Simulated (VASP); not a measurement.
# BaTiO3 (Pm-3m) in VASP: G0W0 quasiparticle levels with PBE

Aim: the G0W0 quasiparticle levels of BaTiO3 with PBE.

Everything below comes from runs of VASP 6.6.1. Logs are shortened: lines on timing, memory, paths and dates and some standing lists are left out, and cuts for length are marked.

## Step 1: The cell of the first run

Symmetry: Pm-3m, No. 221, cubic system. Conventional cell: a = 3.994 Å, b = 3.994 Å, c = 3.994 Å, α = 90.00°, β = 90.00°, γ = 90.00°. Within 3.7 Å of Ba (site symmetry m-3m) lie 12 O at 2.82 Å and 8 Ti at 3.46 Å. Ti (site symmetry m-3m) has 6 O at 2.00 Å within 2.6 Å. O (site symmetry 4/mmm) has 2 Ti at 2.00 Å within 2.6 Å.

## Step 2: G0W0 quasiparticle levels, PBE

Contents of POSCAR:

```
BaTiO3
1.0
    3.9940965204      0.0000000000      0.0000000000
    0.0000000000      3.9940965204      0.0000000000
    0.0000000000      0.0000000000      3.9940965204
Ba Ti O
1 1 3
Direct
    0.0000000000      0.0000000000      0.0000000000
    0.5000000000      0.5000000000      0.5000000000
    0.5000000000      0.5000000000      0.0000000000
    0.5000000000      0.0000000000      0.5000000000
    0.0000000000      0.5000000000      0.5000000000
```

Contents of INCAR.step1:

```
SYSTEM = BaTiO3
ALGO = Normal
EDIFF = 1E-8
ENCUT = 500
GGA = PE
ISMEAR = 0
LASPH = .True.
LCHARG = .False.
LREAL = .False.
LWAVE = .True.
NELM = 60
PREC = Accurate
SIGMA = 0.01
```

Contents of INCAR.step2:

```
SYSTEM = BaTiO3
ALGO = Exact
EDIFF = 1E-8
ENCUT = 500
GGA = PE
ISMEAR = 0
ISTART = 1
LASPH = .True.
LCHARG = .False.
LOPTICS = .True.
LREAL = .False.
LWAVE = .True.
NBANDS = 104
NELM = 1
PREC = Accurate
SIGMA = 0.01
```

Contents of INCAR.step3:

```
SYSTEM = BaTiO3
ALGO = EVGW0
EDIFF = 1E-8
ENCUT = 500
ENCUTGW = 150.0
GGA = PE
ISMEAR = 0
ISTART = 1
LASPH = .True.
LCHARG = .False.
LREAL = .False.
LWAVE = .False.
NBANDS = 104
NBANDSGW = 28
NELMGW = 1
NOMEGA = 48
PREC = Accurate
PRECFOCK = Fast
SIGMA = 0.01
```

Contents of KPOINTS:

```
k-points
0
Gamma
  6 6 6
  0 0 0
```

Potentials or basis: VASP PAW PBE potentials, release 64 (Ba_sv_GW, Ti_sv_GW, O_GW).

On the command line:

```sh
> cat potpaw_PBE.64/Ba_sv_GW/POTCAR potpaw_PBE.64/Ti_sv_GW/POTCAR potpaw_PBE.64/O_GW/POTCAR > POTCAR
> cp INCAR.step1 INCAR
> mpirun -np 1 vasp_std > vasp.out
> cp INCAR.step2 INCAR
> mpirun -np 1 vasp_std > vasp.out
> cp INCAR.step3 INCAR
> mpirun -np 1 vasp_std > vasp.out
```

OUTCAR:

```text
SYSTEM = BaTiO3
   EDIFF = 1E-8
   ENCUT = 500
   ENCUTGW = 150.0
   GGA = PE
   ISMEAR = 0
   ISTART = 1
   LASPH = .True.
   LREAL = .False.
   NELMGW = 1
   PREC = Accurate
   PRECFOCK = Fast

 ion  position               nearest neighbor table
   1  0.000  0.000  0.000-
   2  0.500  0.500  0.500-   3 2.00   4 2.00   5 2.00   3 2.00   4 2.00   5 2.00
   3  0.500  0.500  0.000-   2 2.00   2 2.00
   4  0.500  0.000  0.500-   2 2.00   2 2.00
   5  0.000  0.500  0.500-   2 2.00   2 2.00

  LATTYP: Found a simple cubic cell.
 ALAT       =     3.9940965204

  Lattice vectors:

 A1 = (   3.9940965204,   0.0000000000,   0.0000000000)
 A2 = (   0.0000000000,   3.9940965204,   0.0000000000)
 A3 = (   0.0000000000,   0.0000000000,   3.9940965204)

Analysis of symmetry for initial positions (statically):
=====================================================================
 Subroutine PRICEL returns:
 Original cell was already a primitive cell.

 Routine SETGRP: Setting up the symmetry group for a
 simple cubic supercell.

 Subroutine GETGRP returns: Found 48 space group operations
 (whereof 48 operations were pure point group operations)
 out of a pool of 48 trial point group operations.

The static configuration has the point symmetry O_h .

Analysis of symmetry for dynamics (positions and initial velocities):
=====================================================================
 Subroutine PRICEL returns:
 Original cell was already a primitive cell.

 Routine SETGRP: Setting up the symmetry group for a
 simple cubic supercell.

 Subroutine GETGRP returns: Found 48 space group operations
 (whereof 48 operations were pure point group operations)
 out of a pool of 48 trial point group operations.

The dynamic configuration has the point symmetry O_h .

 Subroutine INISYM returns: Found 48 space group operations
 (whereof 48 operations are pure point group operations),
 and found     1 'primitive' translations

----------------------------------------------------------------------------------------

                                     Primitive cell

  volume of cell :      63.7171

  direct lattice vectors                    reciprocal lattice vectors
     3.994096520  0.000000000  0.000000000     0.250369513  0.000000000  0.000000000
     0.000000000  3.994096520  0.000000000     0.000000000  0.250369513  0.000000000
     0.000000000  0.000000000  3.994096520     0.000000000  0.000000000  0.250369513

  length of vectors
     3.994096520  3.994096520  3.994096520     0.250369513  0.250369513  0.250369513

  position of ions in fractional coordinates (direct lattice)
     0.000000000  0.000000000  0.000000000
     0.500000000  0.500000000  0.500000000
     0.500000000  0.500000000  0.000000000
     0.500000000  0.000000000  0.500000000
     0.000000000  0.500000000  0.500000000

  ion indices of the primitive-cell ions
   primitive index   ion index
                 1           1
                 2           2
                 3           3
                 4           4
                 5           5

----------------------------------------------------------------------------------------

 KPOINTS: k-points

Automatic generation of k-mesh.
 Grid dimensions read from file:
 generate k-points for:    6    6    6

 Generating k-lattice:

  Cartesian coordinates                     Fractional coordinates (reciprocal lattice)
     0.041728252  0.000000000  0.000000000     0.166666667  0.000000000  0.000000000
     0.000000000  0.041728252  0.000000000     0.000000000  0.166666667  0.000000000
     0.000000000  0.000000000  0.041728252     0.000000000  0.000000000  0.166666667

  Length of vectors
     0.041728252  0.041728252  0.041728252

  Shift w.r.t. Gamma in fractional coordinates (k-lattice)
     0.000000000  0.000000000  0.000000000

 Subroutine IBZKPT returns following result:
 ===========================================

 Found     20 irreducible k-points:

 Following reciprocal coordinates:
            Coordinates               Weight
  0.000000  0.000000  0.000000      1.000000
  0.166667  0.000000  0.000000      6.000000
  0.333333  0.000000  0.000000      6.000000
  0.500000  0.000000  0.000000      3.000000
  0.166667  0.166667  0.000000     12.000000
  0.333333  0.166667  0.000000     24.000000
[... 12 lines left out ...]
  0.500000  0.500000  0.333333      6.000000
  0.500000  0.500000  0.500000      1.000000
   k-points           NKPTS =     20   k-points in BZ     NKDIM =    216   number of bands    NBANDS=    104
   number of dos      NEDOS =    301   number of ions     NIONS =      5
   total plane-waves  NPLWV =  27000
   dimension x,y,z NGX =    30 NGY =   30 NGZ =   30
   dimension x,y,z NGXF=    60 NGYF=   60 NGZF=   60
   ions per type =               1   1   3
   NGX,Y,Z   is equivalent  to a cutoff of  12.49, 12.49, 12.49 a.u.
   NGXF,Y,Z  is equivalent  to a cutoff of  24.97, 24.97, 24.97 a.u.
 SYSTEM =  BaTiO3
   PREC   = accura    normal or accurate (medium, high low for compatibility)
   ISTART =      1    job   : 0-new  1-cont  2-samecut
   ICHARG =      0    charge: 1-file 2-atom 10-const
   ISPIN  =      1    spin polarized calculation?
   LNONCOLLINEAR =      F non collinear calculations
   LSORBIT =      F    spin-orbit coupling
   LASPH  =      T    aspherical Exc in radial PAW
   ENCUT  =  500.0 eV  36.75 Ry    6.06 a.u.   7.28  7.28  7.28*2*pi/ulx,y,z
   NELM   =     60;   NELMIN=  2; NELMDL=  0     # of ELM steps
   EDIFF  = 0.1E-07   stopping-criterion for ELM
   LREAL  =      F    real-space projection
   EDIFFG = 0.1E-06   stopping-criterion for IOM
   NSW    =      0    number of steps for IOM
   IBRION =     -1    ionic relax: 0-MD 1-quasi-New 2-CG
   NFREE  =      0    steps in history (QN), initial steepest desc. (CG)
   ISIF   =      0    stress and relaxation
   ISYM   =      3    0-nonsym 1-usesym 2-fastsym
   POTIM  = 0.5000    time-step for ionic-motion
   TEBEG  =    0.0;   TEEND  =   0.0 temperature during run
   PSTRESS=    0.0 pullay stress
   NELECT =      40.0000    total number of electrons
   NUPDOWN=      -1.0000    fix difference up-down
   EMIN   =  10.00;   EMAX   =-10.00  energy-range for DOS
   EFERMI =   0.00;   METHOD = LEGACY
   ISMEAR =     0;   SIGMA  =   0.01  broadening in eV -4-tet -1-fermi 0-gaus
   EFERMI_NEDOS =   21; number of points for ismear=-14 and -15
   IALGO  =     38    algorithm
   IMIX   =      4    mixing-type and parameters
     AMIX     =   0.40;   BMIX     =  1.00
     AMIX_MAG =   1.60;   BMIX_MAG =  1.00
  volume/ion in A,a.u.               =      12.74        86.00
  Fermi-wavevector in a.u.,A,eV,Ry     =   1.401768  2.648958 26.734832  1.964955
  Thomas-Fermi vector in A             =   2.524597
   LORBIT       =      0    0 simple, 1 ext, 2 COOP (PROOUT), +10 PAW based schemes
   GGA     = PE    functional components
   LHFCALC =     T    Hartree Fock is set to
   PRECFOCK=fast      Normal, Fast or Accurate (Low or Medium for compatibility)
   ENCUT4O =  -1.0   cutoff for four orbital integrals eV
   NKREDX  =     1    reduce k-point grid by
   NKREDY  =     1    reduce k-point grid by
   NKREDZ  =     1    reduce k-point grid by
   AEXX    =    1.0000 exact exchange contribution
   HFSCREEN=    0.0000 screening length (either q_TF or 0.3 A-1)
   HFSCREENC=   0.0000 screening length for correlation (either q_TF or 0.3 A-1)
   ENCUTFOCK=  -1.0 apply spherical cutoff to Coloumb kernel
   IVDW    =     0    specifies the selected vdW correction
   LEPSILON=     F    determine dielectric tensor
   LRPA    =     F    only Hartree local field effects (RPA)
   LRPAFORCE           =     F    calculate RPA forces
   ENCUTGW             = 150.0    cutoff for response function in eV
   ENCUTGWSOFT         = 120.0    soft cutoff for Coulomb kernel in GW response function in eV
   ENCUTLF             =  -1.0    cutoff for local field effects
   NELMGW              =     1    number of iterations in solving QP/BSE equation
   NELMHF              =     1    number of iterations in the inner HF iteration
   NKREDLFX            =     1    NKREDLFY  =   1   NKREDLFZ  =   1
 non-spin polarized calculation
 Gauss-broadening in eV      SIGMA  =   0.01
  energy-cutoff  :      500.00
  volume of cell :       63.72
 maximum number of plane-waves:      1647
 NGX is ok and might be reduce to    30
  NGX = 16; NGY = 16; NGZ = 16
   NGX = 15   NGY = 15   NGZ = 15
 maximum number of plane-waves:       280

 QP shifts <psi_nk| G(iteration)W_0 |psi_nk>: iteration 1
 for sc-GW calculations column KS-energies equals QP-energies in previous step
 and V_xc(KS)=  KS-energies - (<T + V_ion + V_H > + <T+V_H+V_ion>^1  + <V_x>^1)

 k-point   1 :       0.0000    0.0000    0.0000
  band No.  KS-energies  QP-energies   sigma(KS)   V_xc(KS)     V^pw_x(r,r')   Z            occupation Imag(sigma)

      1     -51.0712     -51.9315     -26.4610     -24.9664     -41.6726       0.5756       2.0000       1.9074
      2     -27.2937     -27.9727     -25.1817     -24.1256     -34.5976       0.6429       2.0000       1.0922
      3     -27.2937     -27.9727     -25.1817     -24.1256     -34.5976       0.6429       2.0000       1.0922
      4     -27.2937     -27.9727     -25.1817     -24.1256     -34.5976       0.6429       2.0000       1.0922
      5     -19.1605     -20.0843     -16.4638     -15.1291     -24.5686       0.6921       2.0000       1.7617
      6     -11.4072     -12.4526     -20.8092     -19.2154     -30.6139       0.6559       2.0000       1.6103
[... 20 lines left out ...]
     27      10.6413      11.4424      -9.1010     -10.0700      -5.2392       0.8267       0.0000      -0.2260
     28      12.9980      13.9699     -10.7029     -11.8956      -6.5282       0.8148       0.0000      -0.2660

 k-point   2 :       0.1667    0.0000    0.0000
  band No.  KS-energies  QP-energies   sigma(KS)   V_xc(KS)     V^pw_x(r,r')   Z            occupation Imag(sigma)

      1     -51.0709     -51.9306     -26.4587     -24.9667     -41.6729       0.5762       2.0000       1.9077
      2     -27.3069     -27.9738     -25.1515     -24.1055     -34.5898       0.6376       2.0000       1.1010
      3     -27.2930     -27.9719     -25.1817     -24.1265     -34.5965       0.6434       2.0000       1.0914
      4     -27.2930     -27.9719     -25.1817     -24.1265     -34.5965       0.6434       2.0000       1.0914
      5     -19.1296     -20.0507     -16.4767     -15.1454     -24.5564       0.6919       2.0000       1.7457
      6     -11.4298     -12.4822     -20.7351     -19.1288     -30.5203       0.6551       2.0000       1.6124
[... 20 lines left out ...]
     27      11.1520      12.0189      -9.2100     -10.2634      -5.2738       0.8229       0.0000      -0.2368
     28      13.6535      14.6974     -11.1214     -12.4101      -6.9165       0.8099       0.0000      -0.2933

 k-point   3 :       0.3333    0.0000    0.0000
  band No.  KS-energies  QP-energies   sigma(KS)   V_xc(KS)     V^pw_x(r,r')   Z            occupation Imag(sigma)

      1     -51.0703     -51.9296     -26.4541     -24.9672     -41.6733       0.5779       2.0000       1.9084
      2     -27.3335     -27.9824     -25.0920     -24.0658     -34.5751       0.6323       2.0000       1.1183
      3     -27.2919     -27.9702     -25.1816     -24.1283     -34.5945       0.6440       2.0000       1.0899
      4     -27.2919     -27.9702     -25.1816     -24.1283     -34.5945       0.6440       2.0000       1.0899
      5     -19.0664     -19.9837     -16.5032     -15.1789     -24.5307       0.6927       2.0000       1.7126
      6     -11.5614     -12.6226     -20.4917     -18.8692     -30.2718       0.6541       2.0000       1.6350
[... 508 lines left out ...]
      3     -27.3415     -27.9776     -25.0658     -24.0592     -34.5645       0.6319       2.0000       1.1190
      4     -27.3283     -27.9761     -25.0942     -24.0783     -34.5698       0.6377       2.0000       1.1102
      5     -18.9024     -19.8132     -16.5647     -15.2635     -24.5001       0.6999       2.0000       1.6616
      6     -10.6466     -11.7697     -21.6103     -19.9224     -31.2003       0.6654       2.0000       1.5131
[... 20 lines left out ...]
     27      12.9588      14.1316     -10.7802     -12.2277      -6.7121       0.8103       0.0000      -0.2790
     28      13.2508      15.2610     -20.5936     -23.5228     -14.1915       0.6863       0.0000      -0.7750

 k-point  20 :       0.5000    0.5000    0.5000
  band No.  KS-energies  QP-energies   sigma(KS)   V_xc(KS)     V^pw_x(r,r')   Z            occupation Imag(sigma)

      1     -51.0683     -51.9307     -26.4331     -24.9701     -41.6752       0.5895       2.0000       1.9106
      2     -27.3411     -27.9764     -25.0656     -24.0605     -34.5635       0.6321       2.0000       1.1181
      3     -27.3411     -27.9764     -25.0656     -24.0605     -34.5635       0.6321       2.0000       1.1181
      4     -27.3411     -27.9764     -25.0656     -24.0605     -34.5635       0.6321       2.0000       1.1181
      5     -18.8850     -19.7941     -16.5736     -15.2766     -24.5033       0.7010       2.0000       1.6588
      6     -10.4958     -11.6422     -21.7613     -20.0569     -31.2705       0.6726       2.0000       1.4764
[... 20 lines left out ...]
     27      13.2508      15.2607     -20.5937     -23.5232     -14.1916       0.6861       0.0000      -0.7751
     28      13.2508      15.2607     -20.5937     -23.5232     -14.1916       0.6861       0.0000      -0.7751
```

Wall time 74 min (1 thread of Intel Xeon Platinum 8259CL at 2.50GHz (Skylake/Cascade Lake), shared host); peak memory 1.3 GiB.

What came out:

| Quantity | Value |
| --- | --- |
| Quasiparticle gap | 3.56 eV |
| Least direct quasiparticle gap | 3.65 eV |
| Band gap of the starting levels on the mesh | 1.82 eV |
| Least direct gap of the starting levels on the mesh | 1.92 eV |

Caveat: screening cutoff and mesh are small and nothing is extrapolated, so the quasiparticle values aren't converged; spin-orbit coupling is left out, which moves the levels of the heavy elements.

A second look at the settings:

There is a warning in the output of the VASP run above:

```
Automatic setting of frequency mesh for GW failed. Frequency mesh
properly not suitable for determining QP energies. Consider
increasing number of kpoints.
```

The frequency grid, with NOMEGA = 48 and OMEGAMAX left to VASP, is too coarse for a Kohn–Sham gap of 1.82 eV. The warning speaks of k-points, but it appears when OMEGAMAX/NOMEGA is more than about half the Kohn–Sham gap, and a denser frequency grid ends it on the same k mesh.

So the calculation was run again with these lines in the INCAR, all else as before:

```
NOMEGA = 96
OMEGAMAX = 30
```

The warning no longer appears. A third run, with NOMEGA = 192, tests whether that is enough.

|  | first run | second run | third run |
| --- | --- | --- | --- |
| quasiparticle gap (eV) | 3.56 | 3.31 | 3.32 |
| least direct quasiparticle gap (eV) | 3.65 | 3.41 | 3.42 |

The coarse grid made the gap 0.25 eV wider than the second run's. Refining further moves it by only 0.01 eV, so about 3.32 eV is the value to keep from these settings. The k mesh, the bands and the response cutoff are unchanged, so this says nothing about their convergence.

All runs used VASP 6.6.1, the later ones in a build with local bug fixes that don't change this comparison. The second took 89 min on one core of an Intel Xeon Platinum 8259CL, on a shared host.
